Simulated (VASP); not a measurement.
HfIn2Se5: relaxation of cell and atoms with PBE

HfIn2Se5:

```
Hf In Se
1.0
     3.91526   -0.00226    0.02869
    -1.95959    3.30230   -0.04735
     0.12834   -0.17051   18.46778
Hf In Se
1 2 5
Direct
  0.96966 0.96190 0.00039
  0.36120 0.72968 0.38631
  0.70547 0.38552 0.60204
  0.64610 0.33486 0.92004
  0.33327 0.64780 0.08149
  0.67995 0.31268 0.32151
  0.34620 0.69897 0.69019
  0.00797 0.97956 0.49320
```

The cell was built by a generator and needn't be a form met in nature.

```json
{
 "Program": "VASP 6.6.1",
 "Task": "relaxation of cell and atoms",
 "Functional": "PBE",
 "Potentials or basis": "VASP PAW PBE potentials, release 64 (Hf_pv, In_d, Se)",
 "Cutoff": "520 eV",
 "k mesh": "7 × 7 × 2",
 "Occupations": "gaussian, width 0.15 eV",
 "Spin": "no spin polarisation",
 "Further INCAR settings": "PREC = Normal; LREAL = Auto; ALGO = Fast; EDIFF = 1e-05; ISYM = 0; IBRION = 2; EDIFFG = -0.03; NSW = 110; ISIF = 3"
}
```

- Relaxed volume: 30.32 Å³/atom
- Relaxed cell: a = 3.911 Å, b = 3.949 Å, c = 18.123 Å, α = 90.72°, β = 89.86°, γ = 119.91°
- Space group after relaxing (to 0.05 Å): P1 (No. 1)
- Energy gained by relaxing: 123.0 meV/atom
- Ionic steps: 29
- Pressure after relaxing: 0.0 GPa
- Largest force after relaxing: 0.025 eV/Å
- Band gap on the k mesh: 0.82 eV, indirect (least direct gap 1.17 eV)

Forces on the atoms (eV/Å):
```
Hf  -0.001 -0.005  0.008
In   0.003  0.004  0.000
In  -0.005  0.004  0.001
Se   0.007  0.023  0.000
Se  -0.002 -0.009  0.013
Se  -0.005  0.007 -0.003
Se   0.004  0.000 -0.013
Se  -0.001 -0.024 -0.007
```

Stress tensor (GPa, compression positive):
```
 0.04  0.00 -0.01
 0.00 -0.02 -0.06
-0.01 -0.06 -0.05
```

The path:
```tsv
step	energy change (eV)	largest force (eV/Å)	pressure (GPa)	volume (Å³)
1	0.0000	4.1356	2.69	238.66
2	-0.5751	1.1933	-3.21	256.15
3	-0.6887	1.2412	-1.69	249.73
4	-0.8744	0.5644	0.21	240.80
5	-0.8846	0.4847	0.97	238.12
6	-0.9360	0.2333	0.06	240.74
7	-0.9366	0.2302	-0.01	241.04
8	-0.9504	0.2019	-0.13	241.17
9	-0.9540	0.1843	-0.17	241.26
10	-0.9586	0.1562	0.09	240.03
11	-0.9594	0.1455	0.40	238.74
12	-0.9618	0.1542	0.44	238.84
13	-0.9669	0.1335	0.29	239.15
14	-0.9673	0.2082	0.08	239.75
15	-0.9688	0.1496	0.19	239.46
16	-0.9720	0.1232	0.03	240.22
17	-0.9744	0.1468	-0.34	241.52
18	-0.9765	0.1248	-0.15	241.37
19	-0.9782	0.1024	-0.04	241.17
20	-0.9778	0.1376	0.26	240.78
21	-0.9785	0.0968	0.11	241.02
22	-0.9802	0.0785	0.10	241.25
23	-0.9826	0.0460	0.06	241.94
24	-0.9827	0.0508	0.05	242.08
25	-0.9833	0.0395	-0.02	242.44
26	-0.9834	0.0519	-0.12	242.93
27	-0.9837	0.0356	-0.08	242.80
28	-0.9837	0.0348	-0.05	242.75
29	-0.9840	0.0246	-0.01	242.58
```

Final structure:
```yaml
crystal:
  lattice:
    - [3.91077, -0.00816, 0.00583]
    - [-1.96226, 3.42698, -0.02464]
    - [0.01643, -0.12206, 18.12226]
  atoms:
    - { symbol: Hf, position: [0.98376, 0.98344, 0.00079] }
    - { symbol: In, position: [0.36764, 0.71462, 0.39124] }
    - { symbol: In, position: [0.69211, 0.38282, 0.60622] }
    - { symbol: Se, position: [0.64773, 0.30846, 0.91804] }
    - { symbol: Se, position: [0.31692, 0.65208, 0.08340] }
    - { symbol: Se, position: [0.68941, 0.36236, 0.31490] }
    - { symbol: Se, position: [0.36815, 0.72910, 0.68226] }
    - { symbol: Se, position: [0.98408, 0.91808, 0.49834] }
```

Levels at points of the mesh, in eV from the valence-band top:
| k point | band 30 | band 31 | band 32 | band 33 | band 34 | band 35 | band 36 | band 37 |
| --- | --- | --- | --- | --- | --- | --- | --- | --- |
| (0.00, 0.00, 0.00) | -0.12 | -0.06 | -0.01 | 0.00 | 1.29 | 1.53 | 1.59 | 2.13 |
| (0.00, 0.00, 0.50) | -0.12 | -0.06 | -0.01 | 0.00 | 1.38 | 1.53 | 1.59 | 2.11 |

It took 8.4 min on 4 MPI ranks on Intel(R) Xeon(R) 6975P-C (Granite Rapids) (shared host), peak memory 0.46 GiB a rank.

Caveat: spin-orbit coupling is left out, which moves the levels of the heavy elements; an odd mesh through Γ misses points on the zone boundary, where band edges often lie.

A closer look at the VASP input:

The output of the VASP run above holds a warning:

```
You have a (more or less) 'small supercell' and for smaller cells
it is recommended to use the reciprocal-space projection scheme!
The real-space optimization is not efficient for small cells and it
is also less accurate ...
Therefore, set LREAL=.FALSE. in the INCAR file.
```

LREAL = Auto evaluates the projectors on a real-space grid. That approximation is meant to save time in large cells, and LREAL = .FALSE. avoids its error.

The run was repeated with this line in the INCAR, all else as before:

```
LREAL = .FALSE.
```

The warning no longer appears.

|  | first run | second run |
| --- | --- | --- |
| relaxed volume per atom (Å³) | 30.32 | 30.27 |
| relaxed length of the first cell vector (Å) | 3.911 | 3.912 |
| relaxed length of the second cell vector (Å) | 3.949 | 3.953 |
| relaxed length of the third cell vector (Å) | 18.123 | 18.075 |
| gap on the k mesh (eV) | 0.82 | 0.86 |

Here the values hardly move, which could only be known by checking.

Both runs used VASP 6.6.1, the later one in a build with local bug fixes. The second took 71 min on one core of an Intel Xeon Platinum 8259CL, on a shared host.

The calculation was started with:

```sh
cat potpaw_PBE.64/Hf_pv/POTCAR potpaw_PBE.64/In_d/POTCAR potpaw_PBE.64/Se/POTCAR > POTCAR
mpirun -np 4 vasp_std > vasp.out
```
